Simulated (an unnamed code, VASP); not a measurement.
# Si3N4 in two plane-wave programs, part 2 of 2

Aim: how closely do two programs agree when they are given the same cell, functional and k mesh? The cell is taken from a series of runs on this material, whose earlier steps may have relaxed, scaled, displaced or heated it; both programs get it as it stands.

VASP 6.6.1 and the unnamed code.

So far: Starting point; VASP: G0W0 gap, LDA.

## (3) the unnamed code: G0W0 gap, LDA

Level of this step: the unnamed code beside VASP: G0W0 on Kohn-Sham DFT, plane waves, LDA (unnamed code).

The unnamed code runs on its PAW soft_1 files.

The same cell, functional (in two slightly different forms) and mesh now go to the unnamed code, which takes its cutoff from its data sets.

File input.yaml:

```yaml
crystal:
  lattice:
    - [7.6044, 0.0, 0.0]
    - [-3.8022, 6.5856035805, 0.0]
    - [0.0, 0.0, 2.9063]
  atoms:
    - { symbol: Si, position: [0.768477, 0.174557, 0.25] }
    - { symbol: Si, position: [0.59392, 0.768477, 0.75] }
    - { symbol: Si, position: [0.825443, 0.59392, 0.25] }
    - { symbol: Si, position: [0.231523, 0.825443, 0.75] }
    - { symbol: Si, position: [0.40608, 0.231523, 0.25] }
    - { symbol: Si, position: [0.174557, 0.40608, 0.75] }
    - { symbol: "N", position: [0.0305, 0.33024, 0.25] }
    - { symbol: "N", position: [0.70026, 0.0305, 0.75] }
    - { symbol: "N", position: [0.66976, 0.70026, 0.25] }
    - { symbol: "N", position: [0.9695, 0.66976, 0.75] }
    - { symbol: "N", position: [0.29974, 0.9695, 0.25] }
    - { symbol: "N", position: [0.33024, 0.29974, 0.75] }
    - { symbol: "N", position: [0.6666666667, 0.3333333333, 0.25] }
    - { symbol: "N", position: [0.3333333333, 0.6666666667, 0.75] }
kpoints:
  mp_grid: { grid: [3, 3, 4] }
hamiltonian:
  xc: lda
  pseudopotentials: { kind: paw, paw: { folder: soft_1 }, xc_functional: pbe }
scf:
  occupations: { method: fixed }
gw:
  n_empty_bands: 330
  ecut_chi: 100
  qp_bands: [v4, c4]
  qp_kpoints: band_edges
  screening: { model: contour_deformation }
```

The run is started by

```bash
> dft run input.yaml --threads 3 --pin off --max-ram 92160MiB --backend cuda --events-out ev --progress --plain --runs-dir out --devices 1 --max-vram 13GiB
```

Numbers of over 12 decimals in the logs are rounded to 6 here.

The program printed:

```text
GPUs: using 1 of 1 available (devices: 1).
Engine: dft, x86_64-unknown-linux-gnu
Pseudopotentials: kind: paw
Pseudopotential: Si, paw, valence charge 4, recommended cutoff 420 eV (normal), soft_1/Si.paw
Pseudopotential: N, paw, valence charge 5, recommended cutoff 420 eV (normal), soft_1/N.paw
Functional definition: SPW92
  exchange = slater_x
  correlation = pw_c
device memory: the entry about to start is reckoned to put 2.4 GiB on a device that reports 16.7 GiB free (of which the cap on the GPU budget leaves the run 13.0 GiB)
GPU FFT provider: cuFFT
GPU libraries: cuBLAS 13.8.2, cuFFT 12.4.0, cuSOLVER 12.3.4
Crystal: 14 atoms, lattice volume = 145.546 Å³
Basis set: ecut = 420 eV, 2823 PW (Γ)
Bands: 46, of which v1, the nominal top of the filled ones, is band 32 counted from 1 (31 counted from 0)
Symmetry: 12 space group operations
Space group: P63/m (ITA 176), of the structure as read, at distance tolerance 5.3e-5 Å
k-points: 9 of 36
Non-local potential: Si, projectors of the file, l = 0: 2, l = 1: 2, l = 2: 1
Non-local potential: N, projectors of the file, l = 0: 2, l = 1: 2, l = 2: 1
PAW form: soft (Blöchl's): semilocal exchange-correlation on the pseudo side does not see the compensation charge
PAW frozen core: Si, regenerated for the run's functional, and the local potential with it (the file was generated under x = pbe(κ = 0.804, μ = 0.219515), c = pbe(β = 0.066725))
PAW frozen core: N, regenerated for the run's functional, and the local potential with it (the file was generated under x = pbe(κ = 0.804, μ = 0.219515), c = pbe(β = 0.066725))
PAW one-centre angular grid: Si, 110 points (default); XC on 64 Gauss nodes
PAW one-centre angular grid: N, 110 points (default); XC on 64 Gauss nodes
Initial density: superposition of atomic densities (chi_scale 0.1, normalization cell, long waves kept (reshape's long-wave potential 0.02 eV rms))
Initial wavefunctions: pseudopotential atomic-orbital guess
GPU buffer pool allocated for 58320 grid points (all kernels)
GPU transforms: local potential and band sums: pruned to the plane-wave sphere, on 54×54×20
Functional: x = slater, c = lda
SCF iter   1: F=—  HF=-6672.184962 eV  |F-HF|=—  |Δ(HF+E_count)|=         —  Δρ=1.53e-1  dr2=3.52e1  ethr=3.10e-3  ⟨swp⟩=5.0  Hψ=1636  notcnv=0  defer=99
preconditioner: auto → Resta (q_TF=auto, 2.379 Å⁻¹)  ε∞=3.5  [insulator: Δε(μ)=6.123 eV  Ē_g=15.451 eV  n_scr=32 (ndim 8)  ℏωp=24.6 eV  f_vac=0.009  ε∞_Penn≈3.5]
SCF iter   2: F=—  HF=-6661.237277 eV  |F-HF|=—  |Δ(HF+E_count)|=    1.09e1  Δρ=4.85e-2  dr2=1.91e0  ethr=3.10e-3  ⟨swp⟩=3.7  Hψ=1106  notcnv=0  defer=95
SCF iter   3: F=—  HF=-6660.772481 eV  |F-HF|=—  |Δ(HF+E_count)|=   4.65e-1  Δρ=2.38e-2  dr2=4.68e-1  ethr=2.98e-3  ⟨swp⟩=1.0  Hψ=444  notcnv=0  defer=83
SCF iter   4: F=—  HF=-6660.645549 eV  |F-HF|=—  |Δ(HF+E_count)|=   1.27e-1  Δρ=1.94e-3  dr2=5.88e-3  ethr=7.31e-4  ⟨swp⟩=3.0  Hψ=633  notcnv=0  defer=104
SCF iter   5: F=—  HF=-6660.646473 eV  |F-HF|=—  |Δ(HF+E_count)|=   9.24e-4  Δρ=1.34e-3  dr2=2.61e-3  ethr=9.19e-6  ⟨swp⟩=2.3  Hψ=649  notcnv=0  defer=106
SCF iter   6: F=—  HF=-6660.645971 eV  |F-HF|=—  |Δ(HF+E_count)|=   5.02e-4  Δρ=3.03e-4  dr2=1.31e-4  ethr=4.08e-6  ⟨swp⟩=2.0  Hψ=619  notcnv=0  defer=104
SCF iter   7: F=—  HF=-6660.645977 eV  |F-HF|=—  |Δ(HF+E_count)|=   5.86e-6  Δρ=6.42e-5  dr2=1.06e-5  ethr=2.05e-7  ⟨swp⟩=2.0  Hψ=584  notcnv=0  defer=96
SCF iter   8: F=—  HF=-6660.645983 eV  |F-HF|=—  |Δ(HF+E_count)|=   6.51e-6  Δρ=1.12e-5  dr2=2.44e-7  ethr=1.65e-8  ⟨swp⟩=2.3  Hψ=567  notcnv=0  defer=82
SCF iter   9: F=-6660.645983 eV  HF=-6660.645983 eV  |F-HF|=2.00e-11  |Δ(HF+E_count)|=   1.21e-7  Δρ=1.34e-6  dr2=3.14e-9  ethr=1.56e-10  ⟨swp⟩=15.1  Hψ=2154  notcnv=0
SCF 1 converged in 9 iterations: F = -6660.645983 eV  dr2 = 3.14e-9
  greatest PAW one-centre occupation: 0.786 electrons in one spin orbital (limit 2), on the N atom at site 13 (counted from 0), in its partial waves of l = 0
device memory: the entry about to start is reckoned to put 3.0 GiB on a device that reports 14.9 GiB free (of which the cap on the GPU budget leaves the run 13.0 GiB)
NSCF: frozen V_eff on 9 k-points
the band table was solved once the SCF had ended and its energy, with any forces and stress, was formed, with the checks that follow a solve (1760 applications of the Hamiltonian). They found nothing against the state; the energy, forces and stress were not computed again (output.eigenvalues in the input reference)
device memory: the entry about to start is reckoned to put 4.5 GiB on a device that reports 14.5 GiB free (of which the cap on the GPU budget leaves the run 13.0 GiB)
NSCF: frozen V_eff on 9 k-points
G₀W₀ screening: q 1/9
[... further progress lines ...]
device memory: the entry about to start is reckoned to put 0.6 GiB on a device that reports 18.3 GiB free (of which the cap on the GPU budget leaves the run 13.0 GiB)
NSCF: frozen V_eff on 1 k-points
[...]
E_local      = -2036.731242  (includes V_loc(G=0)·N_el)
  E_nonlocal   = 422.631324
  E_hartree    = 712.039272
  E_xc         = -819.082815
  E_vxc        = -904.542720  (∫ρ·V_xc dr)
  E_paw        = -3866.296640  (= ΣΔE_a)
  E_vpaw       = -188.276540  (= ΣTr[D̂ρ^β])
  E_aug_tail   = 0.007133  (compensation charges beyond the density's cutoff)
  E_ewald      = -2404.952369
  E_core_change = 1.146337  (= ΣΔE_core)
  E_smearing   = -0.000000  (= −TS)
  E_closure    = -0.000000  (closes the sum)
  Σ components = -6660.645983   (vs F -6660.645983, Δ=0.00e0)
--- Band table (eV; the first three rows and the last of 9) ---
  k-point 0: bands = [... 28 lower, 6.7074, 7.5491, 7.6204, 7.8203, 12.1670, 12.6144, 12.7718, 12.7718, ... 10 higher]
  k-point 1: bands = [... 28 lower, 6.4082, 6.6703, 6.6703, 7.9462, 13.5526, 13.5526, 14.3076, 14.5812, ... 10 higher]
  k-point 2: bands = [... 28 lower, 6.3660, 6.3660, 6.6418, 6.6418, 12.5630, 12.5630, 12.5630, 12.5630, ... 10 higher]
  k-point 8: bands = [... 28 lower, 6.5859, 6.5859, 6.8854, 6.8854, 12.8934, 12.8934, 13.6698, 13.6698, ... 10 higher]
--- G₀W₀: contour deformation, 6 samples at zero and on the imaginary axis and 1 off it, 36 q-points, 330 empty bands' worth ---
  eigenvalues of the whole cell's RPA ε∞ on this k-mesh (on a slab, of 1 + 4πα/V) = 4.1200, 4.1200, 4.4074; static W/v taken at q = 0 is 0.232917
  bands read: the sum over 362 bands ends inside a degenerate multiplet in 1 slot, whose members it reads at an even weight; the widest, k=7: bands 362 to 363 (counted from 1) at 1/2 each
  gw.qp_kpoints: band_edges: 8 of 9 stored k-points solved, in 1 pass; an edge of the gap read off the rows below is read off those points alone
    valence top: of the k-points left out ik 7 came nearest to being solved in a further pass, in band 32 (counted from 1, as in the quasiparticle table): it holds the edge there only if its correction is more favourable than any solved in that band by at least 0.799 eV; those differ by 0.175 eV
    conduction bottom: of the k-points left out ik 7 came nearest to being solved in a further pass, in band 33 (counted from 1, as in the quasiparticle table): it holds the edge there only if its correction is more favourable than any solved in that band by at least 0.838 eV; those differ by 0.153 eV
    ik  band        ε_KS         Σx   Σc(E_QP)       V_xc       Z   E_QP_lin       E_QP  E_QP is
     0    29      6.7074   -21.5003     3.3209   -17.5730  0.7936     6.0979     6.1009  root
     0    30      7.5491   -21.5734     3.4328   -17.5564  0.7897     6.9621     6.9649  root
     0    31      7.6204   -21.6959     3.3036   -17.8339  0.7906     7.0595     7.0620  root
     0    32      7.8203   -21.8229     3.4336   -17.8356  0.7903     7.2641     7.2666  root
     0    33     12.1670    -7.2054    -4.5053   -12.9420  0.8321    13.4089    13.3983  root
     0    34     12.6144    -7.8296    -4.1000   -12.9065  0.8319    13.5975    13.5911  root
     0    35     12.7718    -8.2044    -4.5220   -14.0185  0.8249    14.0761    14.0639  root
     0    36     12.7718    -8.2044    -4.5220   -14.0185  0.8249    14.0761    14.0639  root
     1    29      6.4082   -21.1371     3.4839   -16.9736  0.7884     5.7243     5.7286  root
     1    30      6.6703   -21.4318     3.3826   -17.4198  0.7916     6.0375     6.0408  root
     1    31      6.6703   -21.4318     3.3826   -17.4198  0.7916     6.0375     6.0408  root
     1    32      7.9462   -21.8110     3.2870   -18.0058  0.7922     7.4259     7.4280  root
     1    33     13.5526    -7.6544    -4.6147   -13.5245  0.8244    14.8201    14.8081  root
     1    34     13.5526    -7.6544    -4.6147   -13.5245  0.8244    14.8201    14.8081  root
     1    35     14.3076    -5.6429    -4.0940   -10.6635  0.8354    15.2407    15.2342  root
     1    36     14.5812    -8.0167    -4.6848   -14.0797  0.8161    15.9759    15.9594  root
     2    29      6.3660   -20.9128     3.5068   -16.6953  0.7867     5.6505     5.6553  root
     2    30      6.3660   -20.9128     3.5068   -16.6953  0.7867     5.6505     5.6553  root
     2    31      6.6418   -20.6623     3.3867   -16.5820  0.7898     5.9438     5.9482  root
     2    32      6.6418   -20.6623     3.3867   -16.5820  0.7898     5.9438     5.9482  root
     2    33     12.5630    -7.2314    -4.3372   -12.6981  0.8319    13.7011    13.6926  root
     2    34     12.5630    -7.2314    -4.3372   -12.6981  0.8319    13.7011    13.6926  root
     2    35     12.5630    -7.2314    -4.3372   -12.6981  0.8319    13.7011    13.6926  root
     2    36     12.5630    -7.2314    -4.3372   -12.6981  0.8319    13.7011    13.6926  root
[...]
8    29      6.5859   -21.0758     3.4360   -16.9632  0.7898     5.9053     5.9093  root
     8    30      6.5859   -21.0758     3.4360   -16.9632  0.7898     5.9053     5.9093  root
     8    31      6.8854   -21.1304     3.3944   -17.0858  0.7895     6.2316     6.2353  root
     8    32      6.8854   -21.1304     3.3944   -17.0858  0.7895     6.2316     6.2353  root
     8    33     12.8934    -7.9648    -4.4739   -13.6672  0.8270    14.1327    14.1220  root
     8    34     12.8934    -7.9648    -4.4739   -13.6672  0.8270    14.1327    14.1220  root
     8    35     13.6698    -6.8645    -4.4411   -12.4636  0.8290    14.8377    14.8278  root
     8    36     13.6698    -6.8645    -4.4411   -12.4636  0.8290    14.8377    14.8278  root
```

The job ended after 30 s (1 × NVIDIA H100 80GB HBM3 (shared by up to 6 runs) with 3 threads of AMD EPYC 7R13 (Zen 3), shared host; peak memory 1.4 GiB).

The column dr2 measures how far the density is from self-consistency, as an energy; F and HF (Harris–Foulkes) agree once it is small.

## (4) Differences

Known differences besides the potentials themselves: the two LDA forms differ slightly; fixed occupations in the unnamed code, narrow Gaussian smearing in VASP; the cutoff is 420 eV in the unnamed code and 450 eV in VASP; VASP's log shows a relativistic correction to its local exchange, the unnamed code's none; the unnamed code integrates over frequency by contour deformation, VASP on a grid of NOMEGA points; the unnamed code's G0W0 levels solve the quasiparticle equation, VASP's are linearised. Total energies have different zeros and are not compared.

Both answers:

```csv
quantity,unnamed code,VASP,difference
G0W0 gap on the mesh (eV),5.97,5.93,+0.04
Kohn-Sham gap under it (eV),4.22,4.21,+0.01
```

## (5) Results

```json
{
 "difference in G0W0 gap on the mesh (G0W0 gap, LDA)": "0.037 eV"
}
```

The difference in G0W0 gap on the mesh is 0.037 eV (G0W0 gap, LDA). How closely two codes agree says nothing of how well the functional describes the real material.

[Lines on the potential files, build, host, timing and source positions are cut from VASP's logs without a mark.]

[Logs are printed without paths, hosts, clocks, repeated set-up lines and the standing remarks that a program may print on its own settings, such as how far it seeks lower states.]

[Hosts, paths, dates, database ids (printed as entryN), source tags and the programs' standing remarks are cut or masked in the printed files.]
